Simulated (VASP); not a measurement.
## Fe on the In site in InSe

Aim: the formation energy and local structure of Fe on the In site in InSe. The start is a cell from a database of measured crystal structures.

Main program and level: VASP 6.6.1; PBEsol; plane waves and PAW (In, Se), in the first sound run; inputs show where later runs differ.

Report form: the programs' logs are mostly left out.

The database entry behind the starting cell differs from later determinations by our own check (c about 1.7 % long), so it need not match the best structure at ambient conditions.

### Step 1. The host crystal

Symmetry: P6_3/mmc, No. 194, hexagonal system. The conventional cell has a = 4.050 Å, b = 4.050 Å, c = 16.930 Å, α = 90.00°, β = 90.00°, γ = 120.00°. Nearest to In lie 3 Se at 2.52 Å. Nearest to Se lie 3 In at 2.52 Å. Farther neighbours and most contacts between anions are not listed.

As a file:

```cif
data_structure
_symmetry_space_group_name_H-M 'P6_3/mmc'
_symmetry_Int_Tables_number 194
_cell_length_a 4.0500
_cell_length_b 4.0500
_cell_length_c 16.9300
_cell_angle_alpha 90.000
_cell_angle_beta 90.000
_cell_angle_gamma 120.000
_cell_volume 240.49
loop_
_atom_site_label
_atom_site_type_symbol
_atom_site_symmetry_multiplicity
_atom_site_Wyckoff_symbol
_atom_site_fract_x
_atom_site_fract_y
_atom_site_fract_z
_atom_site_occupancy
In1 In 4 f 0.66667 0.33333 0.84300 1
Se1 Se 4 f 0.66667 0.33333 0.39800 1
```

### Step 2. Relaxing the host crystal

The later steps need the crystal at this functional's own lattice; a raised cutoff keeps the stress reliable while the cell changes.

Input file INCAR:

```
SYSTEM = InSe
PREC = Accurate
ENCUT = 350
EDIFF = 1E-06
NELM = 120
ISMEAR = 0
SIGMA = 0.05
LREAL = .FALSE.
ALGO = Normal
GGA = PS
NBANDS = 26
LORBIT = 11
LWAVE = .FALSE.
LCHARG = .FALSE.
KPAR = 4
LASPH = .TRUE.
IBRION = 2
NSW = 40
ISIF = 3
EDIFFG = -0.02
POTIM = 0.4
```

Input file POSCAR:

```
InSe
1.0
    4.0500000000      0.0000000000      0.0000000000
   -2.0250000000      3.5074028853      0.0000000000
    0.0000000000      0.0000000000     16.9300000000
In Se
4 4
Direct
    0.6666666667      0.3333333333      0.8430000000
    0.3333333333      0.6666666667      0.3430000000
    0.6666666667      0.3333333333      0.6570000000
    0.3333333333      0.6666666667      0.1570000000
    0.6666666667      0.3333333333      0.3980000000
    0.3333333333      0.6666666667      0.8980000000
    0.6666666667      0.3333333333      0.1020000000
    0.3333333333      0.6666666667      0.6020000000
```

Input file KPOINTS:

```
Automatic mesh
0
Gamma
5 5 2
0 0 0
```

The projector-augmented-wave data sets are In and Se (PBE family, release 64).

Started as:

```console
$ mpirun -np 4 vasp_std
```

Elapsed: 2.5 min, on 4 MPI ranks of Intel Xeon Platinum 8488C (Sapphire Rapids), shared host; peak memory 1.2 GiB; 9.7 min of CPU time.

The gap is read on the k-mesh alone, so it is an upper bound where the band edges lie off the mesh. The PAW data sets were made with PBE, which is usual practice but a small mismatch for other functionals. The data set In keeps the semicore shell frozen, which is cheaper and a little less accurate. The run keeps the 24 symmetry operations of its start, so it cannot find a distortion of lower symmetry.

The steps of the relaxation:

```csv
step,energy less that of the first step (eV),largest force (eV/Å),pressure (GPa),volume (Å³)
1,0.0000,2.9914,6.62,240.49
2,-1.2974,0.3302,-3.90,276.38
3,-1.4123,0.9349,-2.21,267.18
4,-1.6815,0.5052,-1.50,256.90
5,-1.7887,0.2217,-0.35,246.02
6,-1.8709,0.2855,0.42,240.88
7,-1.8935,0.3688,1.57,234.28
8,-1.8980,0.3456,1.21,236.15
9,-1.9324,0.0554,-0.24,239.72
10,-1.9343,0.0336,0.02,239.07
11,-1.9343,0.0373,0.04,239.01
12,-1.9346,0.0148,0.00,239.11
```

```csv
"conventional cell, symmetrised",before,after,change
a (Å),4.050,4.029,-0.5 %
b (Å),4.050,4.029,-0.5 %
c (Å),16.930,17.011,+0.5 %
volume (Å³/atom),30.06,29.89,-0.6 %
```

The atoms that moved most (Å, as changes of fractional coordinates times the final cell):

```csv
atom,dx,dy,dz,length
In2,0.000,0.000,-0.197,0.197
In4,0.000,0.000,0.197,0.197
In1,0.000,0.000,-0.197,0.197
In3,0.000,0.000,0.197,0.197
Se5,0.000,0.000,0.153,0.153
Se6,0.000,0.000,0.153,0.153
Se7,0.000,0.000,-0.153,0.153
Se8,0.000,0.000,-0.153,0.153
```

The relaxed structure:

```xyz
8
Lattice="4.0287 0.0000 0.0000 -2.0144 3.4890 0.0000 0.0000 0.0000 17.0109" Properties=species:S:1:pos:R:3 pbc="T T T"
In    2.0144    1.1630   14.1427
In    0.0000    2.3260    5.6373
In    2.0144    1.1630   11.3736
In    0.0000    2.3260    2.8682
Se    2.0144    1.1630    6.9235
Se    0.0000    2.3260   15.4289
Se    2.0144    1.1630    1.5820
Se    0.0000    2.3260   10.0875
```

A gap read on the k-mesh alone can miss the band edges.

This step gave:

* electronic cycles: 100
* electrons: 36
* free energy (TOTEN): -31.08 eV
* Fermi energy: 2.808 eV
* labelled metallic, from the levels on this mesh: no
* gap on the k-mesh: 0.3977 eV
* least direct gap on the k-mesh: 0.3977 eV

The run ended after 12 ionic steps, 1.935 eV below its first step, once forces and stress met EDIFFG = -0.02.

### Step 3. Screening in the host

Charged cells interact with their images through the host's screening, so the correction needs its dielectric constant.

Input file INCAR:

```
SYSTEM = InSe
PREC = Accurate
ENCUT = 300
EDIFF = 1E-08
NELM = 120
ISMEAR = 0
SIGMA = 0.05
LREAL = .FALSE.
ALGO = Normal
GGA = PS
NBANDS = 26
LWAVE = .FALSE.
LCHARG = .FALSE.
KPAR = 4
LASPH = .TRUE.
LEPSILON = .TRUE.
IBRION = 8
NSW = 1
```

Input file POSCAR:

```
InSe
1.0
    4.0287370739      0.0000000000      0.0000000000
   -2.0143685370      3.4889886512      0.0000000000
    0.0000000000      0.0000000000     17.0109036546
In Se
4 4
Direct
    0.6666666667      0.3333333333      0.8313921078
    0.3333333333      0.6666666667      0.3313921078
    0.6666666667      0.3333333333      0.6686078922
    0.3333333333      0.6666666667      0.1686078922
    0.6666666667      0.3333333333      0.4070008612
    0.3333333333      0.6666666667      0.9070008612
    0.6666666667      0.3333333333      0.0929991388
    0.3333333333      0.6666666667      0.5929991388
```

Input file KPOINTS:

```
Automatic mesh
0
Gamma
7 7 2
0 0 0
```

Started as:

```console
$ mpirun -np 4 vasp_std
```

Elapsed: 6.3 min, on 4 MPI ranks; peak memory 1.9 GiB.

Energies printed during the response cycles are not total energies of the cell. With a direct gap this small, the dielectric response converges slowly with the mesh, so tensor and charges are uncertain; a mesh that holds the point of the least gap tends to give too large a tensor.

Numbers from this step:

| Property | Result |
| --- | --- |
| pressure of the cell | -0.04244 GPa |
| largest force of the cell | 0.01468 eV/Å |
| Fermi energy | 2.805 eV |
| gap on the k-mesh | 0.3985 eV |
| least direct gap on the k-mesh | 0.3985 eV |

Electronic dielectric tensor with local fields:

```
 8.41  0.00  0.00
 0.00  8.41  0.00
 0.00  0.00 21.60
```

Ionic part of the static dielectric tensor:

```
3.41 0.00 0.00
0.00 3.41 0.00
0.00 0.00 0.61
```

Born effective charge (e), principal values of the symmetric part by kind of site:

```csv
atom,atoms with these values,low,middle,high,mean
In1,4,1.13,2.46,2.46,2.02
Se5,4,-2.46,-2.46,-1.13,-2.02
```

In full for In1:

```
2.46 0.00 0.00
0.00 2.46 0.00
0.00 0.00 1.13
```

Infrared lines, with heights relative to the strongest:

```csv
position (cm⁻¹),lines merged,"squared mode dipole, relative"
13,2,0.0
22,1,0.0
36,2,0.0
37,2,0.0
103,1,0.0
106,1,0.0
173,4,0.0
177,4,100
193,1,11
203,1,0.0
228,1,0.0
229,1,0.0
```

The electrons screen with a mean of 12.81 and the ions add 2.48; the sum enters the correction.

### Step 4. The supercell without the defect

System of this step: InSe. It takes space group P6_3/mmc (No. 194, hexagonal). Conventional cell: a = 4.029 Å, b = 4.029 Å, c = 17.011 Å, α = 90.00°, β = 90.00°, γ = 120.00°. Nearest to In lie 3 Se at 2.66 Å and 1 In at 2.77 Å. Se has 3 In at 2.66 Å nearest. Farther neighbours and most contacts between anions are not listed.

The same cell, mesh and cutoff without the defect give the energy to subtract and, in a gapped host, the band edges to count from, so that most errors cancel.

Input file INCAR:

```
SYSTEM = InSe
PREC = Normal
ENCUT = 300
EDIFF = 1E-05
NELM = 120
ISMEAR = 0
SIGMA = 0.05
LREAL = Auto
ALGO = Fast
GGA = PS
NBANDS = 96
LORBIT = 11
LWAVE = .FALSE.
LCHARG = .FALSE.
NCORE = 4
LASPH = .TRUE.
```

Input file POSCAR:

```
InSe
1.0
    8.0574741478      0.0000000000      0.0000000000
   -4.0287370740      6.9779773024      0.0000000000
    0.0000000000      0.0000000000     17.0109036546
In Se
16 16
Direct
    0.3333333334      0.1666666666      0.8313921078
    0.3333333334      0.6666666666      0.8313921078
    0.8333333333      0.1666666666      0.8313921078
    0.8333333334      0.6666666666      0.8313921078
    0.1666666666      0.3333333334      0.3313921078
    0.1666666666      0.8333333333      0.3313921078
    0.6666666666      0.3333333334      0.3313921078
    0.6666666666      0.8333333333      0.3313921078
    0.3333333334      0.1666666666      0.6686078922
    0.3333333334      0.6666666666      0.6686078922
    0.8333333333      0.1666666666      0.6686078922
    0.8333333334      0.6666666666      0.6686078922
    0.1666666666      0.3333333334      0.1686078922
    0.1666666666      0.8333333333      0.1686078922
    0.6666666666      0.3333333334      0.1686078922
    0.6666666666      0.8333333333      0.1686078922
    0.3333333334      0.1666666666      0.4070008612
    0.3333333334      0.6666666666      0.4070008612
    0.8333333333      0.1666666666      0.4070008612
    0.8333333334      0.6666666666      0.4070008612
    0.1666666666      0.3333333334      0.9070008612
    0.1666666666      0.8333333333      0.9070008612
    0.6666666666      0.3333333334      0.9070008612
    0.6666666666      0.8333333333      0.9070008612
    0.3333333334      0.1666666666      0.0929991388
    0.3333333334      0.6666666666      0.0929991388
    0.8333333333      0.1666666666      0.0929991388
    0.8333333334      0.6666666666      0.0929991388
    0.1666666666      0.3333333334      0.5929991388
    0.1666666666      0.8333333333      0.5929991388
    0.6666666666      0.3333333334      0.5929991388
    0.6666666666      0.8333333333      0.5929991388
```

Input file KPOINTS:

```
Automatic mesh
0
Gamma
2 2 1
0 0 0
```

Started as:

```console
$ mpirun -np 4 vasp_std
```

Elapsed: 29 s, on 4 MPI ranks; peak memory 0.66 GiB.

This step gave:

```
electronic cycles   : 15
electrons           : 144
free energy (TOTEN) : -123.7226 eV
Fermi energy        : 2.820 eV
gap on the k-mesh   : 0.3916 eV
```

No direct gap is given, since this cell folds other wave vectors onto the zone centre.

The perfect cell has a gap of 0.39 eV on this mesh, with its valence-band top at 2.624 eV, and charged states follow.

### Step 5. Reference Fe

This step: PBEsol, spin-polarised from a ferromagnetic start (one magnetic atom a cell); plane waves and PAW (Fe) (VASP 6.6.1).

System of this step: Fe. The structure is cubic, space group Im-3m (No. 229). The conventional cell has a = 2.870 Å, b = 2.870 Å, c = 2.870 Å, α = 90.00°, β = 90.00°, γ = 90.00°. Nearest to Fe lie 8 Fe at 2.49 Å.

The reference for Fe is its crystal, relaxed at the cutoff of the large cell.

Input file INCAR:

```
SYSTEM = Fe
PREC = Normal
ENCUT = 300
EDIFF = 1E-05
NELM = 120
ISMEAR = 1
SIGMA = 0.1
LREAL = Auto
ALGO = Fast
GGA = PS
NBANDS = 12
ISPIN = 2
MAGMOM = 2.5
LASPH = .TRUE.
LMAXMIX = 4
LORBIT = 11
LWAVE = .FALSE.
LCHARG = .FALSE.
KPAR = 4
IBRION = 2
NSW = 25
ISIF = 3
EDIFFG = -0.02
POTIM = 0.4
```

Input file POSCAR:

```
Fe
1.0
   -1.4350000000      1.4350000000      1.4350000000
    1.4350000000     -1.4350000000      1.4350000000
    1.4350000000      1.4350000000     -1.4350000000
Fe
1
Direct
    0.0000000000      0.0000000000      0.0000000000
```

Input file KPOINTS:

```
Automatic mesh
0
Gamma
13 13 13
0 0 0
```

PAW data sets: Fe (PBE family, release 64).

Started as:

```console
$ mpirun -np 4 vasp_std
```

Run time: 10 s. Hardware: 4 MPI ranks; peak memory 0.45 GiB; 38 s of CPU time.

The cell holds one magnetic atom, so no antiferromagnetic order fits into it. After so large a change of volume the plane waves of the start cell no longer fit, so the final stress carries a basis-set error. The run keeps the 48 symmetry operations of its start, so it cannot find a distortion of lower symmetry.

Relaxation path:

```csv
step,energy less that of the first step (eV),largest force (eV/Å),pressure (GPa),volume (Å³)
1,0.0000,0.0000,-16.53,11.82
2,-0.0376,0.0000,13.44,10.23
3,-0.0592,0.0000,0.24,10.78
```

```csv
"conventional cell, symmetrised",before,after,change
a (Å),2.870,2.783,-3.0 %
b (Å),2.870,2.783,-3.0 %
c (Å),2.870,2.783,-3.0 %
volume (Å³/atom),11.82,10.78,-8.8 %
```

The relaxed structure:

```xyz
1
Lattice="-1.3915 1.3915 1.3915 1.3915 -1.3915 1.3915 1.3915 1.3915 -1.3915" Properties=species:S:1:pos:R:3 pbc="T T T"
Fe    0.0000    0.0000    0.0000
```

This step gave:

- electronic cycles: 27
- electrons: 8
- free energy (TOTEN): -8.928 eV
- energy at zero smearing: -8.927 eV
- Fermi energy: 6.296 eV
- moment of the cell, from the last line of the log: 2.068 μB
- labelled metallic, from the levels on this mesh: yes

Spin moment in the PAW sphere by atom:

```csv
atom,spin moment in the PAW sphere (μB)
Fe1,2.05
```

The run ended after 3 ionic steps, 0.059 eV below its first step, once forces and stress met EDIFFG = -0.02.

Energy at zero smearing: -8.92737 eV.

### Step 6. Reference In

This step: PBEsol; plane waves and PAW (In) (VASP 6.6.1).

System of this step: In. The structure is tetragonal, space group I4/mmm (No. 139). The conventional cell has a = 3.246 Å, b = 3.246 Å, c = 4.939 Å, α = 90.00°, β = 90.00°, γ = 90.00°. In has 12 In at 3.25 to 3.37 Å nearest.

The reference for In is its crystal, relaxed at the cutoff of the large cell.

Input file INCAR:

```
SYSTEM = In
PREC = Normal
ENCUT = 300
EDIFF = 1E-05
NELM = 120
ISMEAR = 1
SIGMA = 0.1
LREAL = Auto
ALGO = Fast
GGA = PS
NBANDS = 7
LORBIT = 11
LWAVE = .FALSE.
LCHARG = .FALSE.
KPAR = 4
LASPH = .TRUE.
IBRION = 2
NSW = 25
ISIF = 3
EDIFFG = -0.02
POTIM = 0.4
```

Input file POSCAR:

```
In
1.0
   -1.6228100628      1.6228100628      2.4694200000
    1.6228100628     -1.6228100628      2.4694200000
    1.6228100628      1.6228100628     -2.4694200000
In
1
Direct
    0.0000000000      0.0000000000      0.0000000000
```

Input file KPOINTS:

```
Automatic mesh
0
Gamma
11 11 11
0 0 0
```

PAW data sets: In (PBE family, release 64).

Started as:

```console
$ mpirun -np 4 vasp_std
```

It took 10 s on 4 MPI ranks; peak memory 0.45 GiB; 38 s of CPU time.

This run has no spin polarisation. Its electron count is odd, so without a moment it is a metal by construction. The k-mesh is coarse for a metal. The run keeps the 16 symmetry operations of its start, so it cannot find a distortion of lower symmetry.

The steps of the relaxation:

```csv
step,energy less that of the first step (eV),largest force (eV/Å),pressure (GPa),volume (Å³)
1,0.0000,0.0000,-0.43,26.01
2,-0.0005,0.0000,-0.06,25.80
3,-0.0006,0.0000,0.08,25.71
4,-0.0006,0.0000,0.11,25.68
5,-0.0009,0.0000,0.11,25.67
6,-0.0018,0.0000,0.14,25.65
7,-0.0009,0.0000,0.35,25.59
8,-0.0019,0.0000,0.20,25.63
9,-0.0019,0.0000,0.16,25.64
10,-0.0019,0.0000,-0.08,25.80
```

```csv
"conventional cell, symmetrised",before,after,change
a (Å),3.246,3.269,+0.7 %
b (Å),3.246,3.269,+0.7 %
c (Å),4.939,4.828,-2.2 %
volume (Å³/atom),26.01,25.80,-0.8 %
```

Final coordinates:

```cif
data_structure
_symmetry_space_group_name_H-M 'P 1'
_symmetry_Int_Tables_number 1
_cell_length_a 3.3422
_cell_length_b 3.3422
_cell_length_c 3.3422
_cell_angle_alpha 121.444
_cell_angle_beta 121.444
_cell_angle_gamma 87.517
_cell_volume 25.80
loop_
_atom_site_label
_atom_site_type_symbol
_atom_site_fract_x
_atom_site_fract_y
_atom_site_fract_z
_atom_site_occupancy
In1 In 0.00000 0.00000 0.00000 1
```

This step gave:

```
electronic cycles       : 38
electrons               : 3
free energy (TOTEN)     : -2.971 eV
energy at zero smearing : -2.971 eV
Fermi energy            : 4.965 eV
```

The run ended after 10 ionic steps, 0.002 eV below its first step, once forces and stress met EDIFFG = -0.02.

Energy at zero smearing: -2.97124 eV.

### Step 7. Reference Se

This step: PBEsol; plane waves and PAW (Se) (VASP 6.6.1).

System of this step: Se. Symmetry: P3_121, No. 152, trigonal system. The conventional cell has a = 4.505 Å, b = 4.505 Å, c = 4.979 Å, α = 90.00°, β = 90.00°, γ = 120.00°. Nearest to Se lie 2 Se at 2.38 Å.

Se is not exchanged here; its energy serves the host's formation enthalpy.

Edit INCAR of step 6 so:

```diff
@@ -1,2 +1,2 @@
-SYSTEM = In
+SYSTEM = Se
 PREC = Normal
@@ -5,3 +5,3 @@
 NELM = 120
-ISMEAR = 1
+ISMEAR = 0
 SIGMA = 0.1
@@ -10,3 +10,3 @@
 GGA = PS
-NBANDS = 7
+NBANDS = 15
 LORBIT = 11
```

Input file POSCAR:

```
Se
1.0
    4.5048207049      0.0000000000      0.0000000000
   -2.2524103524      3.9012891699      0.0000000000
    0.0000000000      0.0000000000      4.9787963167
Se
3
Direct
    0.2178929800      0.0000000000      0.3333333300
    0.0000000000      0.2178929800      0.6666666700
    0.7821070200      0.7821070200      0.0000000000
```

Input file KPOINTS:

```
Automatic mesh
0
Gamma
7 7 6
0 0 0
```

Potentials, in the order of the species: Se (PBE family, release 64).

Started as:

```console
$ mpirun -np 4 vasp_std
```

Run time: 44 s. Hardware: 4 MPI ranks; peak memory 0.61 GiB.

The run keeps the 6 symmetry operations of its start, so it cannot find a distortion of lower symmetry.

Relaxation path:

```csv
step,energy less that of the first step (eV),largest force (eV/Å),pressure (GPa),volume (Å³)
1,0.0000,0.1953,-0.69,87.50
2,-0.0110,0.2177,-0.53,86.24
3,-0.0401,0.3025,0.15,82.52
4,-0.0651,0.4970,2.38,75.35
5,-0.0684,0.4762,2.32,75.14
6,-0.0772,0.4146,2.17,74.50
7,-0.0906,0.3040,2.07,73.23
8,-0.1018,0.1336,2.07,70.70
9,-0.1089,0.0801,1.43,71.37
10,-0.1167,0.0572,0.01,73.06
11,-0.1167,0.0702,-0.18,73.24
12,-0.1167,0.0667,-0.16,73.19
13,-0.1167,0.0626,-0.11,73.14
14,-0.1175,0.0533,-0.10,73.12
15,-0.1197,0.0264,-0.06,73.07
16,-0.1222,0.0247,0.01,72.96
17,-0.1225,0.0507,0.04,72.90
18,-0.1228,0.0251,-0.12,72.94
19,-0.1228,0.0101,-0.23,72.97
20,-0.1230,0.0111,-0.20,72.83
21,-0.1235,0.0124,-0.08,72.44
```

```csv
"conventional cell, symmetrised",before,after,change
a (Å),4.505,4.035,-10.4 %
b (Å),4.505,4.035,-10.4 %
c (Å),4.979,5.137,+3.2 %
volume (Å³/atom),29.17,24.15,-17.2 %
```

The atoms that moved most (Å, as changes of fractional coordinates times the final cell):

```csv
atom,dx,dy,dz,length
Se1,0.125,0.000,0.000,0.125
Se3,-0.062,-0.108,0.000,0.125
Se2,-0.062,0.108,0.000,0.125
```

The relaxed structure:

```xyz
3
Lattice="4.0351 0.0000 0.0000 -2.0175 3.4945 0.0000 0.0000 0.0000 5.1374" Properties=species:S:1:pos:R:3 pbc="T T T"
Se    1.0042    0.0000    1.7125
Se   -0.5021    0.8696    3.4249
Se    1.5155    2.6248    0.0000
```

This step gave:

| Item | Value |
| --- | --- |
| electronic cycles | 107 |
| electrons | 18 |
| free energy (TOTEN) | -11.56 eV |
| Fermi energy | 4.138 eV |
| labelled metallic, from the levels on this mesh | no |
| gap on the k-mesh | 0.8927 eV |
| least direct gap on the k-mesh | 1.103 eV |

The run ended after 21 ionic steps, 0.123 eV below its first step, once forces and stress met EDIFFG = -0.02.

Energy at zero smearing: -11.55997 eV.

### Correction: too coarse a k mesh for the dielectric tensor

The dielectric tensor of the dielectric run in step 3 comes from a 7×7×2 mesh. It converges far more slowly with the k mesh than the energy does, because the transitions with the least energy weigh most and often lie in a small part of the zone. VASP doesn't warn of that, so only denser meshes can show it.

The rerun has a denser mesh (without the modes, to save time). Changes to INCAR:

```diff
-KPAR = 4
-IBRION = 8
-NSW = 1
```

KPOINTS:

```
Automatic mesh
0
Gamma
42 42 12
0 0 0
```

VASP rounds the bands to 32 for these ranks. The runs of the test:

| run | k mesh | ε∞ xx | ε∞ zz | Born charge xx of the first In (e) | Born charge xx of the first Se (e) | wall time |
| --- | --- | --- | --- | --- | --- | --- |
| first run | 7×7×2 | 8.412 | 21.599 | 2.462 | -2.462 | 6.3 min |
| the same again | 7×7×2 | 8.412 | 21.599 | 2.462 | -2.462 | 1.9 min (on 32 ranks) |
| test | 11×11×3 | 8.055 | 11.596 | 2.429 | -2.429 | 83 s (on 32 ranks) |
| test | 14×14×4 | 8.038 | 9.735 | 2.427 | -2.427 | 2.7 min (on 32 ranks) |
| test | 21×21×6 | 8.045 | 8.780 | 2.427 | -2.427 | 5.8 min (on 32 ranks) |
| test | 28×28×8 | 8.049 | 8.593 | 2.427 | -2.427 | 11 min (on 32 ranks) |
| rerun | 42×42×12 | 8.051 | 8.524 | 2.427 | -2.427 | 1.6 h |

The last two rows agree within 0.069 in ε∞ and 0.001 e, so these results are converged in this setting to about that. The first run was on 4 MPI ranks of Intel Xeon Platinum 8488C (Sapphire Rapids), shared host. The new runs used another build of VASP 6.6.1, and the rerun was on 8 MPI ranks of AMD EPYC (Zen 5) in a virtual machine, shared host.

ε∞ xx goes from 8.412 to 8.051 (-4.3 %) and ε∞ zz goes from 21.599 to 8.524 (-60.5 %). The new values replace the first ones. The other numbers above are still those of the first settings.

[end of part 1 of 2]

[Lines on the potential files, build, host, timing and source positions are cut from VASP's logs without a mark.]

[Logs are printed without paths, hosts, clocks, repeated set-up lines and the standing remarks that a program may print on its own settings, such as how far it seeks lower states.]

[Hosts, paths, dates, database ids (printed as entryN), source tags and the programs' standing remarks are cut or masked in the printed files.]

[In band tables of VASP the shares of atoms and orbitals are scaled to a sum of 1 inside the atoms' spheres.]

[Runs that stopped without an error message from VASP are left out.]
